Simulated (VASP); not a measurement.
# BeOs3: accuracy against cost in the SCF solver and smearing, part 4 of 5

How sensitive are energy, pressure and forces of BeOs3 to the SCF solver and smearing? The atoms are off their equilibrium sites, so that forces can be compared too. The series runs use PBEsol, on a cell relaxed with PBE. The cell is invented: it takes the structure of a Materials Project entry for MgRh3 (space group 44 there), with all of its atoms replaced by other elements, volume scaled by an estimate. It may not be a known or stable phase.

VASP 6.6.1, plane waves and PAW; the level of theory is named at each step.

Still holding for the runs below: The k-mesh is coarse for a metal.

So far. Step 10 (SCF solver: AMIX = 0.8): Against the first of the series the energy stays within 0.01 meV an atom and the pressure within 0.01 GPa, after 16 cycles in 81 s. Step 11 (SCF solver: IMIX = 1, AMIX = 0.2): Against the first of the series the energy stays within 0.01 meV an atom; the pressure moves by -0.02 GPa, after 32 cycles in 2.2 min.

The structure was built from a prototype and need not be the compound's stable phase.

## Step 13: Smearing: ISMEAR = -1, SIGMA = 0.01

This step: PBEsol; plane waves and PAW (Os, Be); invented cell (VASP 6.6.1).

Smearing steadies the sum over the Fermi surface at the price of an entropy term.

The input, INCAR:

```
SYSTEM = BeOs3
PREC = Accurate
ENCUT = 400
EDIFF = 1E-06
NELM = 100
ISMEAR = -1
SIGMA = 0.01
LREAL = .FALSE.
ALGO = Normal
GGA = PS
LORBIT = 11
LWAVE = .FALSE.
LCHARG = .FALSE.
KPAR = 2
ISIF = 2
```

The input, POSCAR:

```
BeOs3
1.0
   -1.3664569133      4.3516864410      2.2734699165
    1.3664569133     -4.3516864410      2.2734699165
    1.3664569133      4.3516864410     -2.2734699165
Os Be
3 1
Direct
    0.7281230000      0.0025310000      0.7418340000
    0.2645100000     -0.0014330000      0.2696020000
    0.6890260000      0.6871380000     -0.0003980000
    0.1554780000      0.6490780000      0.4984420000
```

The input, KPOINTS:

```
Automatic mesh
0
Gamma
5 8 7
0 0 0
```

PAW data sets: Os and Be (PBE family, release 64).

Command:

```console
> mpirun -np 2 vasp_std
```

The log of the run:

```text
[... set-up lines as in an earlier step ...]
 entering main loop
       N       E                     dE             d eps       ncg     rms          rms(c)
DAV:   1     0.122883932153E+03    0.12288E+03   -0.10501E+04  4794   0.116E+03
DAV:   2    -0.284827905775E+02   -0.15137E+03   -0.14726E+03  5041   0.398E+02
DAV:   3    -0.422273290497E+02   -0.13745E+02   -0.13248E+02  7071   0.799E+01
[... 5 lines left out ...]
DAV:   9    -0.398786794813E+02    0.23188E-01   -0.11328E-01  6161   0.258E+00    0.440E-01
DAV:  10    -0.398781499523E+02    0.52953E-03   -0.10567E-02  7571   0.753E-01    0.173E-01
DAV:  11    -0.398777961444E+02    0.35381E-03   -0.25763E-03  7820   0.454E-01    0.717E-02
DAV:  12    -0.398777490017E+02    0.47143E-04   -0.41856E-04  8201   0.171E-01    0.415E-02
DAV:  13    -0.398777501018E+02   -0.11001E-05   -0.41832E-05  6708   0.584E-02    0.872E-03
DAV:  14    -0.398777479336E+02    0.21682E-05   -0.32813E-06  3216   0.200E-02    0.516E-03
DAV:  15    -0.398777475645E+02    0.36907E-06   -0.55105E-07  2681   0.713E-03
   1 F= -.39877748E+02 E0= -.39877220E+02  d E =-.105424E-02
```

Run time: 71 s. Hardware: 2 MPI ranks of AMD EPYC 9R14 (Zen 4), shared host; peak memory 0.46 GiB.

From OUTCAR (step 13):

```text
   NELECT =      26.0000    total number of electrons

 E-fermi :   7.6471

 k-point     1 :       0.0000    0.0000    0.0000
  band No.  band energies     occupation
    ...
      8       5.7235      2.00000
      9       6.4020      2.00000
     10       6.4155      2.00000
     11       6.5651      2.00000
     12       6.6752      2.00000
     13       7.9041      0.00000
     14       8.0401      0.00000
     15       8.7934      0.00000
     16       9.1039      0.00000
     17       9.2010      0.00000

  Total       -3.2427234     -2.4581895     -2.8115616     -0.0842134     -0.0531622      0.0272108
  in kB      -96.0766257    -72.8321633    -83.3020036     -2.4951055     -1.5751088      0.8062128
  external PRESSURE =     -84.0702642 kB  Pullay stress =       0.0000000 kB

 POSITION                                       TOTAL-FORCE (eV/Angst)
 -----------------------------------------------------------------------------------
      0.02219      6.38578     -0.02542        -0.172757     -0.047345      0.388923
      1.37146     -2.02116      2.25864        -0.015640      0.079111      0.091032
      1.36333      4.35817      0.85610         0.164628      0.019744     -0.414571
      1.35558      0.02107      0.69594         0.023769     -0.051511     -0.065383
 -----------------------------------------------------------------------------------
    total drift:                               -0.000008      0.000022     -0.000093

  FREE ENERGIE OF THE ION-ELECTRON SYSTEM (eV)
  ---------------------------------------------------
  free  energy   TOTEN  =       -39.8777475645 eV

  energy  without entropy=      -39.8766933199  energy(sigma->0) =      -39.87722044

[... 8 parts as in an earlier step ...]

[... 9 further parts left out ...]
```

This step gave:

```yaml
scf_cycles: 15
free_energy_toten: -39.88 eV
fermi_energy: 7.647 eV
pressure: -8.407 GPa
```

The series starts at -9.9693 eV an atom and -8.41 GPa, after 15 cycles in 71 s. The entropy term T·S comes to 0.26 meV an atom in size.

## Step 14: Smearing: ISMEAR = -1, SIGMA = 0.05

Changes to INCAR since step 13:

```diff
@@ -6,3 +6,3 @@
 ISMEAR = -1
-SIGMA = 0.01
+SIGMA = 0.05
 LREAL = .FALSE.
```

POSCAR is that of step 13.

KPOINTS is that of step 13.

Command:

```console
> mpirun -np 2 vasp_std
```

The log of the run:

```text
[... set-up lines as in an earlier step ...]
 entering main loop
       N       E                     dE             d eps       ncg     rms          rms(c)
[... 15 cycles as in an earlier step ...]
   1 F= -.39888354E+02 E0= -.39877498E+02  d E =-.217107E-01
```

Run time: 70 s. Hardware: 2 MPI ranks; peak memory 0.45 GiB; 2.3 min of CPU time.

Parts of OUTCAR (step 14):

```text
[... 6 parts as in an earlier step ...]

[... 1 further part left out ...]
[key lines of the parts left out:]
E-fermi :   7.6614
```

Against the run before the energy at zero width moves by -0.07 meV an atom and the pressure by +0.04 GPa, after 15 cycles in 70 s. The entropy term T·S comes to 5.43 meV an atom in size.

## Step 15: Smearing: ISMEAR = -1, SIGMA = 0.1

Changes to INCAR since step 14:

```diff
@@ -6,3 +6,3 @@
 ISMEAR = -1
-SIGMA = 0.05
+SIGMA = 0.1
 LREAL = .FALSE.
```

POSCAR is that of step 14.

KPOINTS is that of step 14.

Command:

```console
> mpirun -np 2 vasp_std
```

The log of the run:

```text
[... set-up lines as in an earlier step ...]
 entering main loop
       N       E                     dE             d eps       ncg     rms          rms(c)
DAV:   1     0.122859469064E+03    0.12286E+03   -0.10501E+04  4794   0.116E+03
DAV:   2    -0.285185640122E+02   -0.15138E+03   -0.14727E+03  5041   0.398E+02
DAV:   3    -0.422666981989E+02   -0.13748E+02   -0.13260E+02  7071   0.800E+01
DAV:   4    -0.426274773901E+02   -0.36078E+00   -0.35836E+00  5832   0.163E+01
[...]
DAV:  13    -0.399217534822E+02    0.95507E-06   -0.25043E-05  6673   0.465E-02    0.655E-03
DAV:  14    -0.399217518872E+02    0.15950E-05   -0.28547E-06  3036   0.155E-02    0.370E-03
DAV:  15    -0.399217516329E+02    0.25431E-06   -0.47353E-07  2669   0.794E-03
   1 F= -.39921752E+02 E0= -.39876501E+02  d E =-.905015E-01
```

Elapsed: 72 s, on 2 MPI ranks; peak memory 0.46 GiB; 2.4 min of CPU time.

Parts of OUTCAR (step 15):

```text
  Total       -3.1719406     -2.4309444     -2.7153553     -0.1098446     -0.0557825      0.0713886
  in kB      -93.9794489    -72.0249335    -80.4515670     -3.2545170     -1.6527454      2.1151293
  external PRESSURE =     -82.1519832 kB  Pullay stress =       0.0000000 kB

 POSITION                                       TOTAL-FORCE (eV/Angst)
 -----------------------------------------------------------------------------------
      0.02219      6.38578     -0.02542        -0.163321     -0.042857      0.359177
      1.37146     -2.02116      2.25864        -0.000280      0.063004      0.125298
      1.36333      4.35817      0.85610         0.140472      0.035389     -0.419744
      1.35558      0.02107      0.69594         0.023129     -0.055537     -0.064732
 -----------------------------------------------------------------------------------
    total drift:                                0.000005     -0.000035      0.000000

  FREE ENERGIE OF THE ION-ELECTRON SYSTEM (eV)
  ---------------------------------------------------
  free  energy   TOTEN  =       -39.9217516329 eV

  energy  without entropy=      -39.8312501204  energy(sigma->0) =      -39.87650088

[... 2 parts as in an earlier step ...]

[... 1 further part left out ...]
[key lines of the parts left out:]
E-fermi :   7.6700
```

Against the run before the energy at zero width moves by +0.25 meV an atom and the pressure by +0.15 GPa, after 15 cycles in 72 s. The entropy term T·S comes to 22.63 meV an atom in size.

## Step 16: Smearing: ISMEAR = -1, SIGMA = 0.2

Changes to INCAR since step 15:

```diff
@@ -6,3 +6,3 @@
 ISMEAR = -1
-SIGMA = 0.1
+SIGMA = 0.2
 LREAL = .FALSE.
```

POSCAR is that of step 15.

KPOINTS is that of step 15.

Command:

```console
> mpirun -np 2 vasp_std
```

The log of the run:

```text
[... set-up lines as in an earlier step ...]
 entering main loop
       N       E                     dE             d eps       ncg     rms          rms(c)
DAV:   1     0.122785032070E+03    0.12279E+03   -0.10501E+04  4794   0.116E+03
DAV:   2    -0.286204670614E+02   -0.15141E+03   -0.14729E+03  5041   0.398E+02
DAV:   3    -0.423877853666E+02   -0.13767E+02   -0.13279E+02  7071   0.800E+01
DAV:   4    -0.427515525127E+02   -0.36377E+00   -0.36099E+00  5832   0.164E+01
[...]
DAV:  13    -0.400608522113E+02    0.72172E-06   -0.24133E-05  5869   0.450E-02    0.784E-03
DAV:  14    -0.400608504518E+02    0.17595E-05   -0.30892E-06  3234   0.156E-02    0.401E-03
DAV:  15    -0.400608501431E+02    0.30871E-06   -0.58935E-07  2671   0.896E-03
   1 F= -.40060850E+02 E0= -.39872525E+02  d E =-.376650E+00
```

Elapsed: 72 s, on 2 MPI ranks; peak memory 0.46 GiB.

From OUTCAR (step 16):

```text
  Total       -2.8576395     -2.3286519     -2.5090571     -0.1279909     -0.0543375      0.0905462
  in kB      -84.6672169    -68.9941723    -74.3392875     -3.7921614     -1.6099309      2.6827363
  external PRESSURE =     -76.0002256 kB  Pullay stress =       0.0000000 kB

 POSITION                                       TOTAL-FORCE (eV/Angst)
 -----------------------------------------------------------------------------------
      0.02219      6.38578     -0.02542        -0.163241      0.037439      0.334033
      1.37146     -2.02116      2.25864         0.005164     -0.036621      0.096065
      1.36333      4.35817      0.85610         0.135302      0.052727     -0.366108
      1.35558      0.02107      0.69594         0.022774     -0.053546     -0.063990
 -----------------------------------------------------------------------------------
    total drift:                                0.000008     -0.000048      0.000025

  FREE ENERGIE OF THE ION-ELECTRON SYSTEM (eV)
  ---------------------------------------------------
  free  energy   TOTEN  =       -40.0608501431 eV

  energy  without entropy=      -39.6842001379  energy(sigma->0) =      -39.87252514

[... 2 parts as in an earlier step ...]

[... 1 further part left out ...]
[key lines of the parts left out:]
E-fermi :   7.6957
```

Against the run before the energy at zero width moves by +0.99 meV an atom and the pressure by +0.62 GPa, after 15 cycles in 72 s. The entropy term T·S comes to 94.16 meV an atom in size.

## Step 17: Smearing: ISMEAR = -1, SIGMA = 0.5

Changes to INCAR since step 16:

```diff
@@ -6,3 +6,3 @@
 ISMEAR = -1
-SIGMA = 0.2
+SIGMA = 0.5
 LREAL = .FALSE.
```

POSCAR is that of step 16.

KPOINTS is that of step 16.

Command:

```console
> mpirun -np 2 vasp_std
```

The log of the run:

```text
[... set-up lines as in an earlier step ...]
 entering main loop
       N       E                     dE             d eps       ncg     rms          rms(c)
DAV:   1     0.122298280261E+03    0.12230E+03   -0.10501E+04  4794   0.116E+03
DAV:   2    -0.293332299599E+02   -0.15163E+03   -0.14737E+03  5041   0.398E+02
DAV:   3    -0.432902808052E+02   -0.13957E+02   -0.13410E+02  7071   0.802E+01
[... 10 lines left out ...]
DAV:  14    -0.410695969915E+02   -0.23516E-06   -0.19079E-05  3147   0.127E-02    0.322E-03
DAV:  15    -0.410695978888E+02   -0.89728E-06   -0.10287E-05  2656   0.771E-03    0.203E-03
DAV:  16    -0.410695982831E+02   -0.39429E-06   -0.62557E-06  2607   0.229E-03
 -----------------------------------------------------------------------------
|                                                                             |
|           W    W    AA    RRRRR   N    N  II  N    N   GGGG   !!!           |
|           W    W   A  A   R    R  NN   N  II  NN   N  G    G  !!!           |
|           W    W  A    A  R    R  N N  N  II  N N  N  G       !!!           |
|           W WW W  AAAAAA  RRRRR   N  N N  II  N  N N  G  GGG   !            |
|           WW  WW  A    A  R   R   N   NN  II  N   NN  G    G                |
|           W    W  A    A  R    R  N    N  II  N    N   GGGG   !!!           |
|                                                                             |
|     Your highest band is occupied at some k-points! Unless you are          |
|     performing a calculation for an insulator or semiconductor, without     |
|     unoccupied bands, you have included TOO FEW BANDS!! Please increase     |
|     the parameter NBANDS in file INCAR to ensure that the highest band      |
|     is unoccupied at all k-points. It is always recommended to include      |
|     a few unoccupied bands to accelerate the convergence of                 |
|     molecular-dynamics runs (even for insulators or semiconductors),        |
|     since the presence of unoccupied bands improves wavefunction            |
|     prediction and helps to suppress 'band-crossings'.                      |
|                                                                             |
 -----------------------------------------------------------------------------

   1 F= -.41069598E+02 E0= -.39864819E+02  d E =-.240956E+01
```

It took 75 s on 2 MPI ranks; peak memory 0.46 GiB; 2.5 min of CPU time.

Parts of OUTCAR (step 17):

```text
   NELECT =      26.0000    total number of electrons

 E-fermi :   7.8039

 k-point     1 :       0.0000    0.0000    0.0000
  band No.  band energies     occupation
    ...
     10       6.4201      1.88181
     11       6.5547      1.84807
     12       6.6937      1.80414
     13       7.9474      0.85748
     14       8.0264      0.78111
     15       8.8000      0.24005
     16       9.1285      0.13209
     17       9.2151      0.11224

  Total       -1.2225286     -1.0096281     -1.1504672     -0.1335756     -0.0446519      0.0989172
  in kB      -36.2215371    -29.9136404    -34.0864735     -3.9576295     -1.3229636      2.9307554
  external PRESSURE =     -33.4072170 kB  Pullay stress =       0.0000000 kB

 POSITION                                       TOTAL-FORCE (eV/Angst)
 -----------------------------------------------------------------------------------
      0.02219      6.38578     -0.02542        -0.176199      0.473056      0.160192
      1.37146     -2.02116      2.25864         0.014233     -0.480459     -0.115739
      1.36333      4.35817      0.85610         0.140630      0.058797     -0.016732
      1.35558      0.02107      0.69594         0.021336     -0.051394     -0.027721
 -----------------------------------------------------------------------------------
    total drift:                                0.000006     -0.000028     -0.000021

  FREE ENERGIE OF THE ION-ELECTRON SYSTEM (eV)
  ---------------------------------------------------
  free  energy   TOTEN  =       -41.0695982831 eV

  energy  without entropy=      -38.6600391808  energy(sigma->0) =      -39.86481873

[... 8 parts as in an earlier step ...]

[... 9 further parts left out ...]
```

The run converged; its settings lie outside those of the reference runs, so its numbers are set aside.

So wide a smearing puts electrons into the highest band computed.

Side by side:

```csv
quantity,this run,sound run,difference
SCF cycles,16,15,1
free energy (TOTEN) (eV),-41.070,-39.878,-1.19
energy at zero smearing (eV),-39.865,-39.877,0.0124
Fermi energy (eV),7.8039,7.6471,0.157
pressure (GPa),-3.3407,-8.4070,5.07
```

One result that differs is the pressure, -3.34 GPa against -8.41 GPa.

## Step 18: Smearing: ISMEAR = 1, SIGMA = 0.01

Changes to INCAR since step 17:

```diff
@@ -5,4 +5,4 @@
 NELM = 100
-ISMEAR = -1
-SIGMA = 0.5
+ISMEAR = 1
+SIGMA = 0.01
 LREAL = .FALSE.
```

POSCAR is that of step 17.

KPOINTS is that of step 17.

Command:

```console
> mpirun -np 2 vasp_std
```

The log of the run:

```text
[... set-up lines as in an earlier step ...]
 entering main loop
       N       E                     dE             d eps       ncg     rms          rms(c)
DAV:   1     0.122884061840E+03    0.12288E+03   -0.10501E+04  4794   0.116E+03
DAV:   2    -0.284823172022E+02   -0.15137E+03   -0.14726E+03  5041   0.398E+02
DAV:   3    -0.422268565144E+02   -0.13745E+02   -0.13244E+02  7071   0.799E+01
DAV:   4    -0.425859917529E+02   -0.35914E+00   -0.35767E+00  5832   0.163E+01
[...]
DAV:  13    -0.398772311573E+02   -0.26784E-05   -0.31947E-05  5306   0.519E-02    0.739E-03
DAV:  14    -0.398772292237E+02    0.19337E-05   -0.25137E-06  3287   0.145E-02    0.529E-03
DAV:  15    -0.398772288341E+02    0.38957E-06   -0.81878E-07  2672   0.904E-03
   1 F= -.39877229E+02 E0= -.39877242E+02  d E =0.386821E-04
```

Elapsed: 67 s, on 2 MPI ranks; peak memory 0.46 GiB.

From OUTCAR (step 18):

```text
  Total       -3.2534959     -2.4516947     -2.8092996     -0.1056387     -0.0473499      0.0292237
  in kB      -96.3957981    -72.6397313    -83.2349841     -3.1299043     -1.4029005      0.8658518
  external PRESSURE =     -84.0901711 kB  Pullay stress =       0.0000000 kB

 POSITION                                       TOTAL-FORCE (eV/Angst)
 -----------------------------------------------------------------------------------
      0.02219      6.38578     -0.02542        -0.168803     -0.055277      0.386519
      1.37146     -2.02116      2.25864        -0.026459      0.085715      0.095358
      1.36333      4.35817      0.85610         0.171800      0.021419     -0.415990
      1.35558      0.02107      0.69594         0.023462     -0.051857     -0.065887
 -----------------------------------------------------------------------------------
    total drift:                               -0.000004     -0.000035      0.000063

  FREE ENERGIE OF THE ION-ELECTRON SYSTEM (eV)
  ---------------------------------------------------
  free  energy   TOTEN  =       -39.8772288341 eV

  energy  without entropy=      -39.8772675163  energy(sigma->0) =      -39.87724173

[... 2 parts as in an earlier step ...]

[... 1 further part left out ...]
[key lines of the parts left out:]
E-fermi :   7.6427
```

Against the first of the series the energy at zero width moves by -0.01 meV an atom while the pressure stays within 0.01 GPa, after 15 cycles in 67 s. The entropy term T·S comes to 0.01 meV an atom in size.

## A check: too few bands and LASPH was left off

The log of the single point in step 17 has this warning:

```text
 -----------------------------------------------------------------------------
|                                                                             |
|           W    W    AA    RRRRR   N    N  II  N    N   GGGG   !!!           |
|           W    W   A  A   R    R  NN   N  II  NN   N  G    G  !!!           |
|           W    W  A    A  R    R  N N  N  II  N N  N  G       !!!           |
|           W WW W  AAAAAA  RRRRR   N  N N  II  N  N N  G  GGG   !            |
|           WW  WW  A    A  R   R   N   NN  II  N   NN  G    G                |
|           W    W  A    A  R    R  N    N  II  N    N   GGGG   !!!           |
|                                                                             |
|     Your highest band is occupied at some k-points! Unless you are          |
|     performing a calculation for an insulator or semiconductor, without     |
|     unoccupied bands, you have included TOO FEW BANDS!! Please increase     |
|     the parameter NBANDS in file INCAR to ensure that the highest band      |
|     is unoccupied at all k-points. It is always recommended to include      |
|     a few unoccupied bands to accelerate the convergence of                 |
|     molecular-dynamics runs (even for insulators or semiconductors),        |
|     since the presence of unoccupied bands improves wavefunction            |
|     prediction and helps to suppress 'band-crossings'.                      |
|                                                                             |
 -----------------------------------------------------------------------------
```

With 17 bands, the top one holds electrons at some k points. With no empty band above it, the run can't tell whether further states should hold some too. If they should, the Fermi level and all that follows from it are off.

The input of the same run doesn't set LASPH, which is off by default. Inside the PAW spheres, exchange and correlation then miss part of what the density's non-spherical shape contributes. That usually matters most for d and f shells, such as those of Os, and VASP doesn't warn of it.

The rerun has more bands and turns LASPH on. Changes to INCAR:

```diff
+NBANDS = 40
+LASPH = .TRUE.
```

Started by `mpirun -np 2 vasp_std`, it ends with:

```text
DAV:  12    -0.410726126124E+02    0.84749E-06   -0.53015E-05 14360   0.392E-02    0.111E-01
DAV:  13    -0.410726025023E+02    0.10110E-04   -0.24708E-05 14312   0.234E-02    0.251E-02
DAV:  14    -0.410726016082E+02    0.89410E-06   -0.26315E-06 12200   0.759E-03
   1 F= -.41072602E+02 E0= -.39860991E+02  d E =-.242322E+01
```

The runs side by side:

| run | bands | LASPH | pressure (GPa) | largest force (eV/Å) | wall time |
| --- | --- | --- | --- | --- | --- |
| first run | 17 | off | -3.34 | 0.530 | 75 s |
| the same again | 17 | off | -3.34 | 0.530 | 66 s |
| test | 32 | on | -3.29 | 0.530 | 1.8 min |
| rerun | 40 | on | -3.28 | 0.530 | 1.7 min |

The last two rows agree within 0.01 GPa and 0.001 eV/Å, so these results are converged in these settings to about that. The warning on the bands is gone from the rerun's log. The first run was on 2 MPI ranks of AMD EPYC 9R14 (Zen 4), shared host. The new runs used another build of VASP 6.6.1, on 2 MPI ranks of AMD EPYC (Zen 3) in a virtual machine, shared host.

The pressure goes from -3.34 to -3.28 GPa. Single force components change by up to 0.004 eV/Å. The other numbers above are still those of the first settings.

(Part 4 of 5 ends here.)

[Lines on the potential files, build, host, timing and source positions are cut from VASP's logs without a mark.]

[Logs are printed without paths, hosts, clocks, repeated set-up lines and the standing remarks that a program may print on its own settings, such as how far it seeks lower states.]

[Hosts, paths, dates, database ids (printed as entryN), source tags and the programs' standing remarks are cut or masked in the printed files.]

[In band tables of VASP the shares of atoms and orbitals are scaled to a sum of 1 inside the atoms' spheres.]
